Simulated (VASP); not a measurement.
# Vibrations of MgB2 at several levels of theory, part 2 of 3

How much do the zone-centre frequencies of MgB2 depend on the functional? The starting structure is a measured crystal structure from the Crystallography Open Database.

VASP 6.6.1.

Results so far: LDA E2g 742.0 cm⁻¹; LDA at the measured cell E2g 686.0 cm⁻¹.

## Step 4: Modes with PBEsol

Level of this step: PBEsol; plane waves and PAW (Mg, B) (VASP).

PBEsol restores the gradient expansion of exchange and is tuned for the cells of solids. The cell comes from a relaxation at this level, not shown (28.40 Å³).

Contents of INCAR:

```
SYSTEM = MgB2
PREC = Accurate
ENCUT = 450
EDIFF = 1E-08
NELM = 100
ISMEAR = 0
SIGMA = 0.05
LREAL = .FALSE.
ALGO = Normal
GGA = PS
NBANDS = 10
LORBIT = 11
LWAVE = .FALSE.
LCHARG = .FALSE.
KPAR = 4
IBRION = 8
ISIF = 2
```

Contents of POSCAR:

```
MgB2
1.0
    3.0675817961      0.0000000000      0.0000000000
   -1.5337908980      2.6566037636      0.0000000000
    0.0000000000      0.0000000000      3.4849529218
Mg B
1 2
Direct
    0.0000000000      0.0000000000      0.0000000000
    0.6666666667      0.3333333333      0.5000000000
    0.3333333333      0.6666666667      0.5000000000
```

Contents of KPOINTS:

```
Automatic mesh
0
Gamma
12 12 10
0 0 0
```

Potentials, in the order of the species: Mg and B (PBE family, release 64).

Run with:

```console
$ mpirun -np 4 vasp_std
```

The log of the run:

```text
[banner, memory and clock lines left out]
running    4 mpi-ranks, on    1 nodes
[...]
|                                                                             |
|               ----> ADVICE to this user running VASP <----                  |
|                                                                             |
|     You enforced a specific xc type in the INCAR file but a different       |
|     [... a line on the potential file left out ...]
|     I HOPE YOU KNOW WHAT YOU ARE DOING!                                     |
|                                                                             |

 LDA part: xc-table for (Slater+PW92), standard interpolation
 POSCAR, INCAR and KPOINTS ok, starting setup
[...]
entering main loop
       N       E                     dE             d eps       ncg     rms          rms(c)
DAV:   1     0.759374081941E+00    0.75937E+00   -0.35807E+03  2496   0.599E+02
DAV:   2    -0.174169447403E+02   -0.18176E+02   -0.17220E+02  3038   0.100E+02
[...]
RMM:  10    -0.449961012124E-01    0.60180E-08   -0.49523E-09 15885   0.198E-05    0.509E-07
 first order change of Fermi-energy  -0.47263E-04
 force on displaced ion       2 direction 1 : -11.927  -0.003   0.000
 Linear response progress:
  Degree of freedom:   4/  4
       N       E                     dE             d eps       ncg     rms          rms(c)
RMM:   1    -0.411431423891E-01   -0.41143E-01    0.41411E-02  6724   0.108E+00
RMM:   2    -0.415405622536E-01   -0.39742E-03   -0.35141E-04  5068   0.123E-01    0.123E-01
RMM:   3    -0.413696388333E-01    0.17092E-03   -0.37066E-04  4872   0.108E-01    0.553E-02
RMM:   4    -0.416666303032E-01   -0.29699E-03   -0.17798E-04  5048   0.713E-02    0.126E-02
RMM:   5    -0.416645508088E-01    0.20795E-05   -0.26927E-06  5331   0.109E-02    0.168E-03
RMM:   6    -0.416648236399E-01   -0.27283E-06   -0.55727E-08  5461   0.143E-03    0.734E-04
RMM:   7    -0.416589572963E-01    0.58663E-05   -0.70615E-09  5243   0.553E-04    0.358E-05
RMM:   8    -0.416591673073E-01   -0.21001E-06   -0.17579E-09  5738   0.620E-05    0.147E-05
RMM:   9    -0.416591666147E-01    0.69262E-09   -0.24834E-09  5713   0.273E-05    0.898E-07
 first order change of Fermi-energy   0.24092E-04
 force on displaced ion       2 direction 3 :  -0.000   0.000 -11.306
 Linear response finished
```

Run time: 91 s. Hardware: 4 MPI ranks of AMD EPYC 7R43, shared host; peak memory 1.4 GiB; 5.9 min of CPU time.

Parts of OUTCAR (step 4):

```text
  Total        0.0003449      0.0003449      0.0049150      0.0000000      0.0000000      0.0000000
  in kB        0.0194569      0.0194569      0.2772763      0.0000000      0.0000000      0.0000000
  external PRESSURE =       0.1053967 kB  Pullay stress =       0.0000000 kB

 POSITION                                       TOTAL-FORCE (eV/Angst)
 -----------------------------------------------------------------------------------
      0.00000      0.00000      0.00000         0.000000      0.000000      0.000000
      1.53379      0.88553      1.74248         0.000000      0.000000      0.000000
     -0.00000      1.77107      1.74248        -0.000000     -0.000000      0.000000
 -----------------------------------------------------------------------------------
    total drift:                                0.000000     -0.000000      0.000000

[... 1 part as in an earlier step ...]

[... 1 further part left out ...]
```

With PBEsol the modes are E2g 732.6, B1g 691.7, A2u 413.0, E1u 346.0 cm⁻¹; the largest shift is -17.6 cm⁻¹, in B1g, from LDA.

## Step 5: Modes with PBE

PBE, the usual starting point, adds the gradient of the density. The cell comes from a relaxation at this level, not shown (28.78 Å³).

INCAR: that of step 4 with these lines changed.

```diff
@@ -9,3 +9,3 @@
 ALGO = Normal
-GGA = PS
+GGA = PE
 NBANDS = 10
```

Contents of POSCAR:

```
MgB2
1.0
    3.0774643266      0.0000000000      0.0000000000
   -1.5387321633      2.6651622861      0.0000000000
    0.0000000000      0.0000000000      3.5094886349
Mg B
1 2
Direct
    0.0000000000      0.0000000000      0.0000000000
    0.6666666667      0.3333333333      0.5000000000
    0.3333333333      0.6666666667      0.5000000000
```

KPOINTS is that of step 4.

Run with:

```console
$ mpirun -np 4 vasp_std
```

The log of the run:

```text
[banner, memory and clock lines left out]
running    4 mpi-ranks, on    1 nodes
[...]
LDA part: xc-table for (Slater+PW92), standard interpolation
 POSCAR, INCAR and KPOINTS ok, starting setup
[...]
entering main loop
       N       E                     dE             d eps       ncg     rms          rms(c)
DAV:   1     0.204216051454E+01    0.20422E+01   -0.35971E+03  2464   0.598E+02
DAV:   2    -0.165657624587E+02   -0.18608E+02   -0.17774E+02  2996   0.102E+02
DAV:   3    -0.170112844024E+02   -0.44552E+00   -0.44449E+00  2906   0.136E+01
DAV:   4    -0.170123569827E+02   -0.10726E-02   -0.10725E-02  2974   0.711E-01
[...]
DAV:  13    -0.153189391134E+02   -0.60959E-07   -0.20543E-07  2868   0.353E-03    0.552E-04
DAV:  14    -0.153189391005E+02    0.12943E-07   -0.39815E-08  2566   0.107E-03    0.107E-04
DAV:  15    -0.153189391025E+02   -0.20524E-08   -0.12262E-09  1400   0.232E-04
   1 F= -.15318939E+02 E0= -.15318738E+02  d E =-.402734E-03
 Linear response reoptimize wavefunctions to high precision
[...]
RMM:   8    -0.450989940267E-01   -0.45162E-06   -0.47188E-08 15885   0.143E-04    0.252E-05
RMM:   9    -0.450986838891E-01    0.31014E-06   -0.21478E-08 15878   0.975E-05    0.229E-06
RMM:  10    -0.450986787921E-01    0.50971E-08   -0.17912E-08 15946   0.641E-05    0.612E-07
 first order change of Fermi-energy  -0.27293E-04
 force on displaced ion       2 direction 1 : -11.478  -0.003   0.000
 Linear response progress:
  Degree of freedom:   4/  4
       N       E                     dE             d eps       ncg     rms          rms(c)
RMM:   1    -0.412387039258E-01   -0.41239E-01    0.42620E-02  6729   0.109E+00
RMM:   2    -0.416494010238E-01   -0.41070E-03   -0.35056E-04  5074   0.123E-01    0.124E-01
RMM:   3    -0.414997610501E-01    0.14964E-03   -0.37970E-04  4887   0.109E-01    0.561E-02
RMM:   4    -0.418188612637E-01   -0.31910E-03   -0.18826E-04  5103   0.738E-02    0.130E-02
[...]
RMM:   8    -0.418051594653E-01   -0.41149E-06   -0.13999E-08  5768   0.116E-04    0.190E-05
RMM:   9    -0.418051457736E-01    0.13692E-07   -0.15450E-08  5663   0.691E-05    0.204E-06
RMM:  10    -0.418051403664E-01    0.54072E-08   -0.17597E-08  5377   0.524E-05    0.382E-07
 first order change of Fermi-energy   0.13189E-03
 force on displaced ion       2 direction 3 :   0.000   0.000 -11.074
 Linear response finished
```

Wall time 82 s (4 MPI ranks); peak memory 1.4 GiB.

From OUTCAR (step 5):

```text
  Total        0.0020921      0.0020921     -0.0013640      0.0000000      0.0000000     -0.0000000
  in kB        0.1164477      0.1164477     -0.0759224      0.0000000      0.0000000     -0.0000000
  external PRESSURE =       0.0523243 kB  Pullay stress =       0.0000000 kB

 POSITION                                       TOTAL-FORCE (eV/Angst)
 -----------------------------------------------------------------------------------
      0.00000      0.00000      0.00000        -0.000000      0.000000      0.000000
      1.53873      0.88839      1.75474         0.000000      0.000000     -0.000000
     -0.00000      1.77677      1.75474         0.000000      0.000000      0.000000
 -----------------------------------------------------------------------------------
    total drift:                                0.000000     -0.000000      0.000000

[... 1 part as in an earlier step ...]

[... 1 further part left out ...]
```

With PBE the modes are E2g 719.3, B1g 686.4, A2u 402.9, E1u 337.0 cm⁻¹; the largest shift is -22.9 cm⁻¹, in B1g, from LDA.

## Step 6: Modes with PBEsol + D3(BJ)

D3 with Becke-Johnson damping keeps a finite attraction at short range. The cell comes from a relaxation at this level, not shown (27.62 Å³).

INCAR: that of step 5 with these lines changed.

```diff
@@ -9,3 +9,4 @@
 ALGO = Normal
-GGA = PE
+GGA = PS
+IVDW = 12
 NBANDS = 10
@@ -15,3 +16,6 @@
 KPAR = 4
-IBRION = 8
+IBRION = 6
+NFREE = 2
+POTIM = 0.015
+NSW = 1
 ISIF = 2
```

Contents of POSCAR:

```
MgB2
1.0
    3.0442687875      0.0000000000      0.0000000000
   -1.5221343937      2.6364141059      0.0000000000
    0.0000000000      0.0000000000      3.4416575770
Mg B
1 2
Direct
    0.0000000000      0.0000000000      0.0000000000
    0.6666666667      0.3333333333      0.5000000000
    0.3333333333      0.6666666667      0.5000000000
```

KPOINTS is that of step 5.

Run with:

```console
$ mpirun -np 4 vasp_std
```

The log of the run:

```text
[banner, memory and clock lines left out]
running    4 mpi-ranks, on    1 nodes
[...]
[... a notice as in an earlier step ...]

 LDA part: xc-table for (Slater+PW92), standard interpolation
 POSCAR, INCAR and KPOINTS ok, starting setup
[...]
entering main loop
       N       E                     dE             d eps       ncg     rms          rms(c)
DAV:   1     0.225959654229E+00    0.22596E+00   -0.36074E+03  2528   0.601E+02
DAV:   2    -0.174899734258E+02   -0.17716E+02   -0.16742E+02  2990   0.997E+01
DAV:   3    -0.178543706550E+02   -0.36440E+00   -0.36321E+00  2940   0.125E+01
DAV:   4    -0.178551873485E+02   -0.81669E-03   -0.81664E-03  2970   0.633E-01
[...]
DAV:  12    -0.162080483351E+02    0.51833E-05   -0.20846E-05  2572   0.228E-02    0.976E-04
DAV:  13    -0.162080483847E+02   -0.49583E-07   -0.22800E-07  2808   0.387E-03    0.544E-04
DAV:  14    -0.162080483813E+02    0.34227E-08   -0.45124E-08  2572   0.111E-03
   1 F= -.16948938E+02 E0= -.16948775E+02  d E =-.327366E-03
[... from here on, the cycles between the ionic steps are left out ...]
   2 F= -.16948314E+02 E0= -.16948150E+02  d E =-.327677E-03
   3 F= -.16948314E+02 E0= -.16948150E+02  d E =-.327677E-03
   4 F= -.16948036E+02 E0= -.16947872E+02  d E =-.329195E-03
   5 F= -.16948036E+02 E0= -.16947872E+02  d E =-.329193E-03
   6 F= -.16947486E+02 E0= -.16947308E+02  d E =-.356819E-03
   7 F= -.16947486E+02 E0= -.16947308E+02  d E =-.356819E-03
   8 F= -.16947606E+02 E0= -.16947443E+02  d E =-.325419E-03
   9 F= -.16947606E+02 E0= -.16947443E+02  d E =-.325421E-03
 Finite differences progress:
  Degree of freedom:   4/  4
  Displacement:        2/  2
  Total:               8/  8
```

Wall time 70 s (4 MPI ranks); peak memory 1.2 GiB.

Parts of OUTCAR (step 6):

```text
 Edisp (eV)   -0.74089

 Edisp (eV)   -0.74089

  Total       0.00299     0.00299     0.00107     0.00000    -0.00000    -0.00000
  in kB       0.17348     0.17348     0.06183     0.00000    -0.00000    -0.00000
  external pressure =        0.14 kB  Pullay stress =        0.00 kB

 POSITION                                       TOTAL-FORCE (eV/Angst)
 -----------------------------------------------------------------------------------
      0.00000      0.00000      0.00000         0.000000      0.000000     -0.060152
      1.52213      0.87880      1.70583         0.000000      0.000000      0.177638
     -0.00000      1.75761      1.72083        -0.000000      0.000000     -0.117486
 -----------------------------------------------------------------------------------
    total drift:                                0.000000      0.000000      0.000001

  FREE ENERGIE OF THE ION-ELECTRON SYSTEM (eV)
  ---------------------------------------------------
  free  energy   TOTEN  =       -16.9476060890 eV

  energy  without entropy=      -16.9472806679  energy(sigma->0) =      -16.94744338

[... 1 part as in an earlier step ...]

[... 2 further parts left out ...]
[key lines of the parts left out:]
E-fermi :   5.4656
```

The last energy, forces and stress in OUTCAR belong to the last displaced cell, not to that of POSCAR.

With PBEsol + D3(BJ) the modes are E2g 757.5, B1g 703.5, A2u 436.6, E1u 363.3 cm⁻¹; the largest shift is +15.5 cm⁻¹, in E2g, from LDA.

## Step 7: Modes with r2SCAN

r2SCAN adds the kinetic-energy density, costs more than a GGA and is run with LASPH. The cell comes from a relaxation at this level, not shown (28.52 Å³).

INCAR: that of step 6 with these lines changed.

```diff
@@ -9,4 +9,4 @@
 ALGO = Normal
-GGA = PS
-IVDW = 12
+METAGGA = R2SCAN
+LASPH = .TRUE.
 NBANDS = 10
```

Contents of POSCAR:

```
MgB2
1.0
    3.0701331653      0.0000000000      0.0000000000
   -1.5350665826      2.6588133142      0.0000000000
    0.0000000000      0.0000000000      3.4933733688
Mg B
1 2
Direct
    0.0000000000      0.0000000000      0.0000000000
    0.6666666667      0.3333333333      0.5000000000
    0.3333333333      0.6666666667      0.5000000000
```

KPOINTS is that of step 6.

Run with:

```console
$ mpirun -np 4 vasp_std
```

The log of the run:

```text
[banner, memory and clock lines left out]
running    4 mpi-ranks, on    1 nodes
[...]
[... a notice as in an earlier step ...]

 LDA part: xc-table for (None), standard interpolation
 POSCAR, INCAR and KPOINTS ok, starting setup
[...]
entering main loop
       N       E                     dE             d eps       ncg     rms          rms(c)
DAV:   1    -0.182223429834E+01   -0.18222E+01   -0.36247E+03  2496   0.611E+02
DAV:   2    -0.214056843713E+02   -0.19583E+02   -0.18526E+02  3082   0.106E+02
DAV:   3    -0.218255361896E+02   -0.41985E+00   -0.41904E+00  2988   0.136E+01
DAV:   4    -0.218265812447E+02   -0.10451E-02   -0.10450E-02  2964   0.713E-01
[...]
DAV:  13    -0.193991601687E+02   -0.75047E-06   -0.15501E-06  2510   0.976E-03    0.276E-04
DAV:  14    -0.193991601499E+02    0.18871E-07   -0.17186E-08  2766   0.927E-04    0.133E-04
DAV:  15    -0.193991601593E+02   -0.94500E-08   -0.35306E-09  1522   0.496E-04
   1 F= -.19399160E+02 E0= -.19398815E+02  d E =-.691050E-03
[... from here on, the cycles between the ionic steps are left out ...]
   2 F= -.19398577E+02 E0= -.19398231E+02  d E =-.692070E-03
   3 F= -.19398577E+02 E0= -.19398231E+02  d E =-.692075E-03
   4 F= -.19398365E+02 E0= -.19398017E+02  d E =-.695155E-03
   5 F= -.19398365E+02 E0= -.19398017E+02  d E =-.695156E-03
   6 F= -.19398173E+02 E0= -.19397771E+02  d E =-.803849E-03
   7 F= -.19398173E+02 E0= -.19397771E+02  d E =-.803833E-03
   8 F= -.19397844E+02 E0= -.19397501E+02  d E =-.686354E-03
   9 F= -.19397844E+02 E0= -.19397501E+02  d E =-.686354E-03
 Finite differences progress:
  Degree of freedom:   4/  4
  Displacement:        2/  2
  Total:               8/  8
```

Run time: 4.7 min. Hardware: 4 MPI ranks; peak memory 1.2 GiB; 19 min of CPU time.

OUTCAR, selected parts (step 7):

```text
  Total        0.0074172      0.0074172      0.0007476      0.0000000      0.0000000      0.0000000
  in kB        0.4167329      0.4167329      0.0420038      0.0000000      0.0000000      0.0000000
  external PRESSURE =       0.2918232 kB  Pullay stress =       0.0000000 kB

 POSITION                                       TOTAL-FORCE (eV/Angst)
 -----------------------------------------------------------------------------------
      0.00000      0.00000      0.00000        -0.000000      0.000000     -0.052511
      1.53507      0.88627      1.73169         0.000000      0.000000      0.175338
     -0.00000      1.77254      1.74669        -0.000000      0.000000     -0.122827
 -----------------------------------------------------------------------------------
    total drift:                                0.000000      0.000000      0.000277

  FREE ENERGIE OF THE ION-ELECTRON SYSTEM (eV)
  ---------------------------------------------------
  free  energy   TOTEN  =       -19.3978443353 eV

  energy  without entropy=      -19.3971579817  energy(sigma->0) =      -19.39750116

[... 1 part as in an earlier step ...]

[... 2 further parts left out ...]
[key lines of the parts left out:]
E-fermi :   5.3747
```

With r2SCAN the modes are B1g 707.1, E2g 612.1, A2u 408.4, E1u 348.4 cm⁻¹; the largest shift is -129.9 cm⁻¹, in E2g, from LDA.

## Correction: too coarse a k mesh for the modes

The main run discussed here is from an earlier part, so its input isn't shown above.

The reference modes, of the phonon run of MgB2 at LDA with ENCUT = 450, a volume of 9.15 Å³ an atom, a 12×12×10 mesh, SIGMA = 0.05 and PREC = Accurate, come from a 12×12×10 mesh. Force constants can need a much denser mesh than the energy does, above all for a soft mode, which is a small difference of large terms, or where a displacement moves states near the Fermi level. VASP doesn't warn of that.

Below, "first run" is the phonon run of MgB2 at LDA with ENCUT = 450, a volume of 9.15 Å³ an atom, a 12×12×10 mesh, SIGMA = 0.05 and PREC = Accurate, whose input and log are not printed here. The reruns have denser meshes. Changes from the first run's INCAR to the rerun's:

```diff
-KPAR = 4
```

The rerun's KPOINTS:

```
Automatic mesh
0
Gamma
36 36 28
0 0 0
```

KPAR sets how the ranks divide the work, and VASP may round the number of bands up to suit it. The runs side by side (optical modes are numbered from each first run's own lowest and followed by their patterns; imaginary ones are negative):

| run | k mesh | optical mode 1 (cm⁻¹) | optical mode 4 (cm⁻¹) | optical mode 5 (cm⁻¹) | wall time |
| --- | --- | --- | --- | --- | --- |
| first run | 12×12×10 | 355.1 | 709.3 | 742.0 | 75 s on 4 ranks |
| the same again | 12×12×10 | 355.1 | 709.3 | 742.0 | 50 s on 4 ranks |
| test | 16×16×12 | 353.4 | 710.7 | 661.2 | 1.7 min on 4 ranks |
| test | 20×20×16 | 353.7 | 711.4 | 529.9 | 2.9 min on 4 ranks |
| test | 24×24×20 | 353.7 | 711.4 | 660.1 | 6.1 min on 4 ranks |
| test | 30×30×24 | 353.5 | 711.5 | 613.2 | 8.5 min on 8 ranks |
| rerun | 36×36×28 | 353.6 | 712.0 | 593.9 | 23 min on 8 ranks |

The series hasn't fully settled: over its last three rows optical mode 5 still varies by 66.2 cm⁻¹, so the rerun is uncertain by about that much. The first run was on 4 MPI ranks of AMD EPYC 7R43 (Zen 3), shared host. The later ones used another build of VASP 6.6.1, on AMD EPYC (Zen 3 and Zen 4) in virtual machines on shared hosts, so their times compare only roughly.

The following had the same fault, and got the rerun's setting too:

| run | quantity | first | rerun | wall time of the rerun |
| --- | --- | --- | --- | --- |
| PBEsol phonon run (step 4) | optical mode 5 (cm⁻¹) | 732.6 | 579.1 | 19 min on 8 ranks |
| PBE phonon run (step 5) | optical mode 5 (cm⁻¹) | 719.3 | 545.5 | 18 min on 8 ranks |
| PBEsol with D3(BJ) phonon run (step 6) | optical mode 5 (cm⁻¹) | 757.5 | 628.6 | 40 min on 8 ranks |
| r2SCAN phonon run (step 7) | optical mode 4 (cm⁻¹) | 612.1 | 552.2 | 36 min on 16 ranks |

Optical mode 5 goes from 742.0 to 593.9 cm⁻¹ (-20.0 %). The rerun is the best estimate, in place of the reference's values. Runs above that weren't repeated still carry their own mesh's error, and shouldn't be taken as converged.

(Continued in part 3 of 3.)

[Lines on the potential files, build, host, timing and source positions are cut from VASP's logs without a mark.]

[Logs are printed without paths, hosts, clocks, repeated set-up lines and the standing remarks that a program may print on its own settings, such as how far it seeks lower states.]

[Hosts, paths, dates, database ids (printed as entryN), source tags and the programs' standing remarks are cut or masked in the printed files.]
